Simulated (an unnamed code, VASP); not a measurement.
**Two plane-wave programs on MgSiN**

INCAR

```
SYSTEM = MgSiN
ALGO     = Normal         ! electronic algorithm
EDIFF    = 1E-6           ! SCF threshold, eV
ENCUT    = 600            ! plane-wave cutoff, eV
GGA      = PE             ! functional
GGA_COMPAT= .FALSE.      
ISIF     = 2              ! what is computed and relaxed
ISMEAR   = 0              ! smearing method
LASPH    = .TRUE.         ! aspherical terms in the spheres
LCHARG   = .FALSE.        ! write CHGCAR
LREAL    = .FALSE.        ! projectors in reciprocal space
LWAVE    = .FALSE.        ! write WAVECAR
NBANDS   = 28             ! bands
NELM     = 120            ! most SCF steps
PREC     = Accurate       ! precision mode
SIGMA    = 0.1            ! smearing width, eV
```

File KPOINTS:

```
k-points
0
G
  6 6 2
  0 0 0
```

POSCAR

```
MgSiN
1.0
    3.0601833300      0.0000000000      0.0000000000
    0.0000000000      3.4178082700      0.0000000000
    0.0000000000      0.0000000000      7.6278237400
Mg Si N
2 2 2
Direct
    0.5000000000      0.5000000000      0.1039999900
    0.0000000000      0.0000000000      0.8960000100
    0.0000000000      0.5000000000      0.3279999900
    0.5000000000      0.0000000000      0.6720000100
    0.0000000000      0.5000000000      0.9629999800
    0.5000000000      0.0000000000      0.0370000200
```

Input for the unnamed code:

```yaml
crystal:
  lattice:
    - [3.06018333, 0.0, 0.0]
    - [0.0, 3.41780827, 0.0]
    - [0.0, 0.0, 7.62782374]
  atoms:
    - { symbol: Mg, position: [0.5, 0.5, 0.10399999] }
    - { symbol: Mg, position: [0.0, 0.0, 0.89600001] }
    - { symbol: Si, position: [0.0, 0.5, 0.32799999] }
    - { symbol: Si, position: [0.5, 0.0, 0.67200001] }
    - { symbol: "N", position: [0.0, 0.5, 0.96299998] }
    - { symbol: "N", position: [0.5, 0.0, 0.03700002] }
basis:
  ecutwfc: 420
kpoints:
  mp_grid: { grid: [6, 6, 2] }
hamiltonian:
  xc: pbe
scf:
  occupations: { method: gaussian, width: 0.1 }
  lower_state_search: "off"
output:
  forces: true
  stress: true
  eigenvalues: true
```

Change from the starting cell: species swapped into the VBrO type (Pmmn, No. 59).

Alike in both runs: task single point; functional PBE; k mesh 6 × 6 × 2; occupations gaussian, width 0.1 eV; no spin polarisation.

|  | VASP | unnamed code |
| --- | --- | --- |
| version | VASP 6.6.1 | unnamed code |
| potentials or method | VASP PAW PBE potentials, release 64 (Mg_sv, Si, N), cutoff 600 eV | scalar-relativistic, plane waves, PAW |
| valence electrons in the cell | 38 | 38 |

The unnamed code gave:

* gap on the k mesh at the Fermi level (eV): none
* rms of the force components (eV/Å): 1.726

What did VASP give for the same quantities?

gap on the k mesh at the Fermi level (eV): none; rms of the force components (eV/Å): 1.734.

Atom by atom the forces differ by 0.026 eV/Å (rms over components). A gap of «none» marks a metal or a gap that the smearing closes.

The k mesh is coarse, so the values compare programs but aren't converged. Noted on VASP's run: the cutoff is short for stress, so the pressure is rough.

Checking the settings:

A setting needs another look in the VASP run above. ENCUT = 600 eV leaves little margin over the default cutoff (ENMAX) of the Mg_sv potential. An incomplete basis shows most in the stress, where it acts as a false pressure (Pulay stress), and so also in a relaxed cell. The usual choice for stresses is about 1.3 times the largest ENMAX.

The run was repeated with this line in the INCAR, and nothing else changed:

```
ENCUT = 650
```

|  | first run | second run |
| --- | --- | --- |
| pressure (GPa) | 46.74 | 46.50 |
| largest force on an atom (eV/Å) | 5.111 | 5.109 |

With the change the pressure falls by 0.24 GPa. As far as this setting goes, the second run's values are the better ones. The other settings and the input cell are as before, and weren't tested.

Both runs used VASP 6.6.1, the later one in a build with local bug fixes that don't change this comparison.

Command lines:

- VASP: `mpirun -np 1 vasp_std > vasp.out`
- unnamed code: `dft run input.yaml --threads 1 --pin off --max-ram 2560MiB --backend cpu --events-out ev --progress --plain --runs-dir out`
